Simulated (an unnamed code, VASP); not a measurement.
**CsEu3: VASP beside the unnamed code**

The input INCAR:

```
PREC = Accurate
ENCUT = 520
EDIFF = 1E-6
ISMEAR = -1
SIGMA = 0.1
LREAL = F
LASPH = T
NELM = 150
ALGO = Normal
ISIF = 2
LWAVE = F
LCHARG = T
ISPIN = 2
MAGMOM = 0 9.1 9.1 9.1
LORBIT = 11
LMAXMIX = 6
GGA = PE
LELF = T
LVHAR = T
NBANDS = 42
```

Contents of KPOINTS:

```
Automatic mesh
0
Gamma
  4 4 4
```

POSCAR

```
CsEu3
1.0
    0.0000000000      4.8467185522      4.8467185522
    4.8467185522      0.0000000000      4.8467185522
    4.8467185522      4.8467185522      0.0000000000
Cs Eu
1 3
Direct
    0.0000000000      0.0000000000      0.0000000000
    0.2500000000      0.2500000000      0.2500000000
    0.7500000000      0.7500000000      0.7500000000
    0.5000000000      0.5000000000      0.5000000000
```

Input for the unnamed code:

```yaml
crystal:
  lattice:
    - [0.0, 4.846718552155047, 4.846718552155047]
    - [4.846718552155047, 0.0, 4.846718552155047]
    - [4.846718552155047, 4.846718552155047, 0.0]
  atoms:
    - { symbol: Cs, position: [0.0, 0.0, 0.0] }
    - { symbol: Eu, position: [0.25, 0.25, 0.25], spin: 9.1 }
    - { symbol: Eu, position: [0.75, 0.75, 0.75], spin: 9.1 }
    - { symbol: Eu, position: [0.5, 0.5, 0.5], spin: 9.1 }
basis:
  ecutwfc: 421.77648681281397
kpoints:
  mp_grid:
    grid: [4, 4, 4]
hamiltonian:
  xc: pbe
  pseudopotentials:
    kind: paw
magnetization:
  spin_polarized: true
scf:
  occupations:
    method: fermi_dirac
    width: 0.1
output:
  stress: true
```

Alike in both runs: task single point; functional PBE; k mesh 4 × 4 × 4; occupations fermi-dirac, width 0.1 eV; collinear spin.

|  | VASP | unnamed code |
| --- | --- | --- |
| version | VASP 6.6.1 | unnamed code |
| potentials or method | VASP PAW PBE potentials, release 64 (Cs_sv, Eu), cutoff 520 eV | plane waves, PAW |
| valence electrons in the cell | 60 | 60 |

```csv
,VASP,unnamed code,unnamed code less VASP
pressure (GPa),-0.6,-0.5,+0.09
net moment per atom (μB),5.59,5.64,+0.048
size of the moment on the site where the two differ most (μB),6.72,7.17,+0.445
```

Site moments also hang on the region over which each program counts them. The unnamed code's warnings: given moment on shells.

Spin-orbit coupling is off throughout. Noted on VASP's run: too few bands were computed for a metal, which may touch its energy and stress.

Follow-up:

The output of the VASP run above holds a warning:

```
Your highest band is occupied at some k-points! Unless you are
performing a calculation for an insulator or semiconductor, without
unoccupied bands, you have included TOO FEW BANDS!! Please increase
the parameter NBANDS in file INCAR to ensure that the highest band
is unoccupied at all k-points. It is always recommended to include
a few unoccupied bands to accelerate the convergence of
molecular-dynamics runs (even for insulators or semiconductors),
since the presence of unoccupied bands improves wavefunction
prediction and helps to suppress 'band-crossings'.
```

With 42 bands the highest one wasn't always empty. A run without an empty band can't tell whether further states should be occupied, and if they should, its results are off.

The run was repeated with this line in the INCAR, all else as before:

```
NBANDS = 59
```

The warning no longer appears.

|  | first run | second run |
| --- | --- | --- |
| energy per atom, σ → 0 (eV) | -8.4969 | -8.4944 |
| size of the cell's net moment (μB) | 22.37 | 22.54 |

With the change the net moment rises by 0.17 μB and the energy per atom rises by 0.0025 eV. As far as this setting goes, the second run's values are the better ones. The other settings and the input cell are as before, and weren't tested.

Both runs used VASP 6.6.1, the later one in a build with local bug fixes that don't change this comparison.

The unnamed-code run was driven by a Python script, launched with `python eos.py`.
